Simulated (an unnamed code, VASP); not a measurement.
# C2N: VASP beside the unnamed code

The input INCAR:

```
SYSTEM = C2N
PREC = Accurate
ENCUT = 600
EDIFF = 1E-6
ISMEAR = 0
SIGMA = 0.1
LREAL = .False.
LASPH = .True.
NELM = 80
ALGO = Normal
ISIF = 3
LWAVE = .False.
LCHARG = .False.
GGA = PE
IBRION = 2
NSW = 100
EDIFFG = -0.01
```

Contents of KPOINTS:

```
Automatic mesh
0
Gamma
  6 6 14
  0 0 0
```

File POSCAR:

```
C2N
1.0
    6.6379002046      0.0000000000      0.0000000000
   -3.3189501023      5.7485902050      0.0000000000
    0.0000000000      0.0000000000      2.4943454123
C N
4 2
Direct
    0.6666666667      0.3333333333      0.2500000000
    0.3333333333      0.6666666667      0.7500000000
    0.0000000000      0.0000000000      0.0000000000
    0.0000000000      0.0000000000      0.5000000000
    0.6666666667      0.3333333333      0.7500000000
    0.3333333333      0.6666666667      0.2500000000
```

Input for the unnamed code:

```yaml
crystal:
  lattice:
    - [6.6379002046, 0.0, 0.0]
    - [-3.3189501023, 5.748590205, 0.0]
    - [0.0, 0.0, 2.4943454123]
  atoms:
    - { symbol: C, position: [0.6666666667, 0.3333333333, 0.25] }
    - { symbol: C, position: [0.3333333333, 0.6666666667, 0.75] }
    - { symbol: C, position: [0.0, 0.0, 0.0] }
    - { symbol: C, position: [0.0, 0.0, 0.5] }
    - { symbol: "N", position: [0.6666666667, 0.3333333333, 0.75] }
    - { symbol: "N", position: [0.3333333333, 0.6666666667, 0.25] }
basis:
  ecutwfc: 420
kpoints:
  mp_grid: { grid: [6, 6, 14] }
hamiltonian:
  xc: pbe
scf:
  occupations: { method: gaussian, width: 0.1 }
output:
  forces: true
  stress: true
  eigenvalues: true
  write_density: true
  write_potential: true
  elf: true
  volumetric_format: npy
relax:
  adjacent_minimum: "off"
  f_tol: 0.01
  max_steps: 80
  cell: { stress_tol: 0.05 }
```

Change from the starting cell: species swapped into the Pr2Tl type (P6_3/mmc, No. 194).

Alike in both runs: task relaxation of cell and atoms; functional PBE; k mesh 6 × 6 × 14; occupations gaussian, width 0.1 eV; no spin polarisation.

```csv
,VASP,unnamed code
version,VASP 6.6.1,unnamed code
potentials or method,"VASP PAW PBE potentials, release 64 (C, N), cutoff 600 eV","scalar-relativistic, plane waves, PAW"
valence electrons in the cell,26,26
```

```tsv
	VASP	unnamed code	unnamed code less VASP
gap on the k mesh at the Fermi level, each at its own relaxed structure (eV)	none	none	-
relaxed volume (Å³/atom)	14.92	15.86	+0.945
relaxed length of the cell vector where the two differ most in proportion (Å)	6.437	6.638	+0.2004
```

A gap of «none» marks a metal or a gap that the smearing closes. One of these differences is far larger than is usual between the two programs; its cause wasn't traced.

Noted on VASP's run: the standard files for N, O and F lose accuracy on very short bonds; too few bands were computed for a metal, which may touch its energy and stress.

Run times:

|  | VASP | unnamed code |
| --- | --- | --- |
| wall time | not given | 40 s |
| run on | 1 core | 1 thread |
| processor | AMD EPYC 9R45 (Zen 5) | Intel Xeon at 2.5 GHz (Skylake/Cascade Lake) |
| launch command | `mpirun -np 1 vasp_std > vasp.out` | `dft run input.yaml --threads 1 --pin off --max-ram 2560MiB --backend cpu --events-out ev --progress --plain --runs-dir out` |

Each time is that of a single run on a shared host, so it is rough. The unnamed code's time covers its whole relaxation, of 2 steps. The unnamed code was a development build.

A second look at the settings:

There is a warning in the output of the VASP run above:

```
Your highest band is occupied at some k-points! Unless you are
performing a calculation for an insulator or semiconductor, without
unoccupied bands, you have included TOO FEW BANDS!! Please increase
the parameter NBANDS in file INCAR to ensure that the highest band
is unoccupied at all k-points. It is always recommended to include
a few unoccupied bands to accelerate the convergence of
molecular-dynamics runs (even for insulators or semiconductors),
since the presence of unoccupied bands improves wavefunction
prediction and helps to suppress 'band-crossings'.
```

With 17 bands the highest one wasn't always empty. A run without an empty band can't tell whether further states should be occupied, and if they should, its results are off.

The run was repeated with this line in the INCAR, and nothing else changed:

```
NBANDS = 24
```

The warning no longer appears.

|  | first run | second run |
| --- | --- | --- |
| energy per atom, σ → 0 (eV) | -7.9358 | -7.9399 |
| relaxed volume per atom (Å³) | 14.92 | 15.30 |
| relaxed length of the first cell vector (Å) | 6.437 | 6.520 |

With the change the relaxed volume per atom grows by 0.38 Å³ (2.5 %) and the energy per atom falls by 0.0041 eV. A relaxation stops anywhere within its force threshold, so in a soft cell part of that change may come from there. As far as this setting goes, the second run's values are the better ones. The other settings and the input cell are as before, and weren't tested. The table's cell vectors are those of the input file, which needn't be the axes named or drawn above.

Both runs used VASP 6.6.1, the later one in a build with local bug fixes that don't change this comparison.
